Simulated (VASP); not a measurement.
# InSb3 (Fm-3m) in VASP: further runs, part 2 of 2

VASP 6.6.1.

## Step 3: Single point, HSE06

This run uses another cell than the first one, of 25.49 Å³/atom.

File POSCAR:

```
InSb3
1.0
    0.0000000000      3.7078531647      3.7078531647
    3.7078531647      0.0000000000      3.7078531647
    3.7078531647      3.7078531647      0.0000000000
Sb In
3 1
Direct
    0.5000000000      0.5000000000      0.5000000000
    0.7500000000      0.7500000000      0.7500000000
    0.2500000000      0.2500000000      0.2500000000
    0.0000000000      0.0000000000      0.0000000000
```

File INCAR.step1:

```
SYSTEM = InSb3
PREC = Accurate
ENCUT = 520
EDIFF = 1E-5
ISMEAR = -1
SIGMA = 0.05
LREAL = .False.
LASPH = .True.
NELM = 80
ALGO = Normal
ISIF = 2
LWAVE = .True.
NBANDS = 22
GGA = PE
```

File INCAR.step2:

```
SYSTEM = InSb3
PREC = Accurate
ENCUT = 520
EDIFF = 1E-7
ISMEAR = -1
SIGMA = 0.05
LREAL = .False.
LASPH = .True.
NELM = 80
ALGO = Normal
ISIF = 2
LWAVE = .False.
LCHARG = .True.
GGA = PE
LHFCALC = .True.
HFSCREEN = 0.2079
PRECFOCK = Normal
LELF = .True.
LVHAR = .True.
NBANDS = 22
ISTART = 1
```

File KPOINTS:

```
regular mesh
0
Gamma
  4 4 4
  0 0 0
```

Potentials or basis: VASP PAW PBE potentials, release 64 (Sb, In_d).

Started as:

```
> cat potpaw_PBE.64/Sb/POTCAR potpaw_PBE.64/In_d/POTCAR > POTCAR
> cp INCAR.step1 INCAR
> mpirun -np 1 vasp_std > vasp.out
> cp INCAR.step2 INCAR
> mpirun -np 1 vasp_std > vasp.out
```

Run time: 82 min. Hardware: 1 thread of Intel Xeon Platinum 8259CL at 2.50GHz (Skylake/Cascade Lake), shared host; peak memory 0.37 GiB.

The run converged. Its results:

| Quantity | Value |
| --- | --- |
| Free energy | -17.0795 eV |
| Pressure | -0.8 GPa |
| Band gap on the k mesh | zero (bands 14 and 15 overlap by 3.37 eV) |

Levels at points of the mesh, in eV from the Fermi level:
```
           k point  band 12  band 13  band 14  band 15  band 16  band 17
(0.00, 0.00, 0.00)    -2.96    -2.96    -2.96    -1.94    -0.91    -0.91
(0.50, 0.00, 0.00)    -3.22    -3.22    -0.04     0.22     2.31     2.31
(0.50, 0.50, 0.00)     0.75     1.09     1.09     1.93     2.16     2.18
```

Caveat: the k points lie up to 0.37 Å⁻¹ apart, too coarse for converged energies and pressures of a metal; the PAW data sets were made with another functional, which shifts forces and pressure a little; spin-orbit coupling is left out, which moves the levels of the heavy elements.

## Step 4: Single point, PBE0

This run uses another cell than the first one, of 25.47 Å³/atom.

File POSCAR:

```
InSb3
1.0
    0.0000000000      3.7071904138      3.7071904138
    3.7071904138      0.0000000000      3.7071904138
    3.7071904138      3.7071904138      0.0000000000
Sb In
3 1
Direct
    0.5000000000      0.5000000000      0.5000000000
    0.7500000000      0.7500000000      0.7500000000
    0.2500000000      0.2500000000      0.2500000000
    0.0000000000      0.0000000000      0.0000000000
```

File INCAR.step1:

```
PREC = Accurate
ENCUT = 520
EDIFF = 1E-5
ISMEAR = -1
SIGMA = 0.05
LREAL = F
LASPH = T
NELM = 100
ALGO = Normal
ISIF = 2
LWAVE = T
LCHARG = F
NBANDS = 22
GGA = PE
```

File INCAR.step2:

```
PREC = Accurate
ENCUT = 520
EDIFF = 1E-6
ISMEAR = -1
SIGMA = 0.05
LREAL = F
LASPH = T
NELM = 100
ALGO = Normal
ISIF = 2
LWAVE = F
LCHARG = F
GGA = PE
LHFCALC = T
AEXX = 0.25
PRECFOCK = Normal
NBANDS = 22
ISTART = 1
```

File KPOINTS:

```
Automatic mesh
0
Gamma
  4 4 4
```

Started as:

```
> cat potpaw_PBE.64/Sb/POTCAR potpaw_PBE.64/In_d/POTCAR > POTCAR
> cp INCAR.step1 INCAR
> mpirun -np 1 vasp_std > vasp.out
> cp INCAR.step2 INCAR
> mpirun -np 1 vasp_std > vasp.out
```

Wall time 66 min (1 thread of Intel Xeon Platinum 8259CL at 2.50GHz (Skylake/Cascade Lake), shared host); peak memory 0.26 GiB.

The run converged. Its results:

| Item | Value |
| --- | --- |
| Free energy | -19.0132 eV |
| Pressure | -1.1 GPa |
| Band gap on the k mesh | zero (bands 14 and 15 overlap by 3.95 eV) |

Levels at points of the mesh, in eV from the Fermi level:
```
           k point  band 10  band 11  band 12  band 13  band 14  band 15  band 16  band 17  band 18  band 19
(0.00, 0.00, 0.00)    -3.53    -3.53    -3.42    -3.42    -3.42    -2.31    -1.35    -1.35    -1.35     3.95
(0.50, 0.00, 0.00)    -4.71    -4.71    -3.69    -3.69    -0.38     0.44     2.53     2.53     3.70     3.70
(0.50, 0.50, 0.00)    -6.73    -6.73     0.96     1.26     1.26     2.17     2.40     2.40     2.44     5.28
```

Caveat: the k points lie up to 0.37 Å⁻¹ apart, too coarse for converged energies and pressures of a metal; the PAW data sets were made with another functional, which shifts forces and pressure a little; spin-orbit coupling is left out, which moves the levels of the heavy elements.

## Step 5: Relaxation of cell and atoms, PBE0

File POSCAR:

```
InSb3
1.0
    0.0000000000      3.7945550000      3.7945550000
    3.7945550000      0.0000000000      3.7945550000
    3.7945550000      3.7945550000      0.0000000000
Sb In
3 1
Direct
    0.5000000000      0.5000000000      0.5000000000
    0.7500000000      0.7500000000      0.7500000000
    0.2500000000      0.2500000000      0.2500000000
    0.0000000000      0.0000000000      0.0000000000
```

File INCAR.step1:

```
  ALGO = Normal
  EDIFF = 1E-5
  ENCUT = 600
  GGA = PE
  ISMEAR = -1
  LASPH = True
  LCHARG = False
  LREAL = False
  LWAVE = True
  NBANDS = 22
  NELM = 60
  PREC = Accurate
  SIGMA = 0.05
```

File INCAR.step2:

```
  AEXX = 0.25
  ALGO = Normal
  EDIFF = 1E-6
  EDIFFG = -0.01
  ENCUT = 600
  GGA = PE
  IBRION = 2
  ISIF = 3
  ISMEAR = -1
  ISTART = 1
  LASPH = True
  LCHARG = False
  LHFCALC = True
  LREAL = False
  LWAVE = False
  NELM = 60
  NSW = 60
  PREC = Accurate
  PRECFOCK = Normal
  SIGMA = 0.05
```

File KPOINTS:

```
k-points
0
Gamma
  4 4 4
```

Potentials or basis: VASP PAW PBE potentials, release 64 (Sb, In_d).

Started as:

```
> cat potpaw_PBE.64/Sb/POTCAR potpaw_PBE.64/In_d/POTCAR > POTCAR
> cp INCAR.step1 INCAR
> mpirun -np 1 vasp_std > vasp.out
> cp INCAR.step2 INCAR
> mpirun -np 1 vasp_std > vasp.out
```

OUTCAR:

```text
AEXX = 0.25
   EDIFF = 1E-6
   EDIFFG = -0.01
   ENCUT = 600
   GGA = PE
   IBRION = 2
   ISIF = 3
   ISMEAR = -1
   ISTART = 1
   LASPH = True
   LHFCALC = True
   LREAL = False
   NELM = 60
   NSW = 60
   PREC = Accurate
   PRECFOCK = Normal

 ion  position               nearest neighbor table
   1  0.500  0.500  0.500-   2 3.29   3 3.29   3 3.29   3 3.29   3 3.29   2 3.29   2 3.29   2 3.29
                             4 3.79   4 3.79   4 3.79   4 3.79   4 3.79   4 3.79
   2  0.750  0.750  0.750-   1 3.29   4 3.29   1 3.29   1 3.29   1 3.29   4 3.29   4 3.29   4 3.29

   3  0.250  0.250  0.250-   1 3.29   4 3.29   4 3.29   4 3.29   4 3.29   1 3.29   1 3.29   1 3.29

   4  0.000  0.000  0.000-   2 3.29   3 3.29   2 3.29   2 3.29   2 3.29   3 3.29   3 3.29   3 3.29
                             1 3.79   1 3.79   1 3.79   1 3.79   1 3.79   1 3.79

[... 186 lines left out ...]
  -------------------------------------------------------------------------------------
  Total       -3.1399497     -3.1399497     -3.1399497     -0.0000000      0.0000000      0.0000000
  in kB      -46.0384533    -46.0384533    -46.0384533     -0.0000000      0.0000000      0.0000000
  external PRESSURE =     -46.0384533 kB  Pullay stress =       0.0000000 kB
[... 101 lines left out ...]
--------------------------------------- Ionic step        4  -------------------------------------------

 number of electron      28.0000002 magnetization

 Free energy of the ion-electron system (eV)
  ---------------------------------------------------
  ext. energy  EPLUGINS =         0.00000000
  ---------------------------------------------------
  free energy    TOTEN  =       -18.98580797 eV

  energy without entropy =      -18.95874229  energy(sigma->0) =      -18.97227513

 E-fermi :   8.8927     XC(G=0):  -8.3125

 val. band max:        8.8850891867   @ k =   0.5000   0.2500   0.0000
 cond. band min:       9.1279780905   @ k =  -0.2500   0.2500   0.0000
 fundamental gap:      0.2428889038
 Fermi energy:         8.8927167790

 k-point     1 :       0.0000    0.0000    0.0000
  band No.  band energies     occupation
      1      -8.1609      2.00000
      2      -8.1609      2.00000
      3      -8.1609      2.00000
      4      -8.1160      2.00000
      5      -8.1160      2.00000
      6      -5.8897      2.00000
[... 188 lines left out ...]
  FREE ENERGIE OF THE ION-ELECTRON SYSTEM (eV)
  ---------------------------------------------------
  free  energy   TOTEN  =       -18.9858079714 eV

  energy  without entropy=      -18.9587422948  energy(sigma->0) =      -18.97227513

 reached required accuracy - stopping structural energy minimisation
```

Wall time 2.7 h (1 thread of Intel Xeon 6975P-C (Granite Rapids), shared host); peak memory 0.41 GiB.

Results:

```
Free energy                           : -18.9858 eV
Relaxed volume                        : 25.16 Å³/atom
Relaxed cell                          : a = 5.221 Å, b = 5.221 Å, c = 5.221 Å, α = 60.00°, β = 60.00°, γ = 60.00°
Space group after relaxing (to 0.1 Å) : Fm-3m (No. 225)
Energy gained by relaxing             : 38.5 meV/atom
Ionic steps                           : 4
Pressure after relaxing               : -0.1 GPa
```

The path:
```csv
step,energy change (eV),largest force (eV/Å),pressure (GPa),volume (Å³)
1,0.0000,0.0000,-4.60,109.27
2,-0.1292,0.0000,2.53,97.32
3,-0.1539,0.0000,0.26,100.20
4,-0.1542,0.0000,-0.06,100.64
```

Final structure:
```
Sb In
1.0
     0.00000    3.69185    3.69185
     3.69185    0.00000    3.69185
     3.69185    3.69185    0.00000
Sb In
3 1
Direct
  0.50000 0.50000 0.50000
  0.75000 0.75000 0.75000
  0.25000 0.25000 0.25000
  0.00000 0.00000 0.00000
```

Caveat: the highest band isn't always empty, so the run may have too few bands; the PAW data sets were made with another functional, which shifts forces and pressure a little; spin-orbit coupling is left out, which moves the levels of the heavy elements.

## Step 6: The runs side by side

```tsv
task	level	cell	k mesh	cutoff (eV)	grid for exact exchange (PRECFOCK)	share of exact exchange	screening parameter	gap on the mesh (eV)	pressure (GPa)
single point	r2SCAN	a = 5.366 Å, angles 60.0°, 4 atoms	6 × 6 × 6	550	-	-	-	none	-1.1
single point	HSE06	a = 5.244 Å, angles 60.0°, 4 atoms	4 × 4 × 4	520	Normal	0.25	0.2079 1/Å	none	-0.8
single point	PBE0	a = 5.243 Å, angles 60.0°, 4 atoms	4 × 4 × 4	520	Normal	0.25	-	none	-1.1
relaxation of cell and atoms	PBE0	relaxed from a = 5.366 Å, angles 60.0°, 4 atoms	4 × 4 × 4	600	Normal	0.25	-	-	-0.1
```

Alike in all rows: potentials or basis VASP PAW PBE potentials, release 64 (Sb, In_d); no spin polarisation; smearing fermi-dirac 0.05 eV.

Caveats: some runs use coarse meshes; the PAW data sets were made with another functional, which shifts forces and pressure a little; spin-orbit coupling is left out, which moves the levels of the heavy elements; the highest band isn't always empty, so the run may have too few bands (at least some runs).

Absolute energies hang on the potentials; compare differences alone.

The gap in the log of VASP goes by the Fermi energy; the results here count the filled bands.

A closer look at the VASP input:

The output of one of the VASP runs behind these results (InSb3, PBE0, 4×4×4 mesh) holds a warning:

```
Your highest band is occupied at some k-points! Unless you are
performing a calculation for an insulator or semiconductor, without
unoccupied bands, you have included TOO FEW BANDS!! Please increase
the parameter NBANDS in file INCAR to ensure that the highest band
is unoccupied at all k-points. It is always recommended to include
a few unoccupied bands to accelerate the convergence of
molecular-dynamics runs (even for insulators or semiconductors),
since the presence of unoccupied bands improves wavefunction
prediction and helps to suppress 'band-crossings'.
```

With 18 bands the highest one wasn't always empty. A run without an empty band can't tell whether further states should be occupied, and if they should, its results are off.

The run was repeated with this line in the INCAR, all else as before:

```
NBANDS = 26
```

The warning no longer appears.

|  | first run | second run |
| --- | --- | --- |
| energy per atom, σ → 0 (eV) | -4.7431 | -4.7431 |
| relaxed volume per atom (Å³) | 25.16 | 25.16 |
| relaxed length of the first cell vector (Å) | 5.221 | 5.221 |

Here the values hardly move, which could only be known by checking.

Both runs used VASP 6.6.1, the later one in a build with local bug fixes. The second took 8.5 h on one core of an Intel Xeon Platinum 8375C, on a shared host.
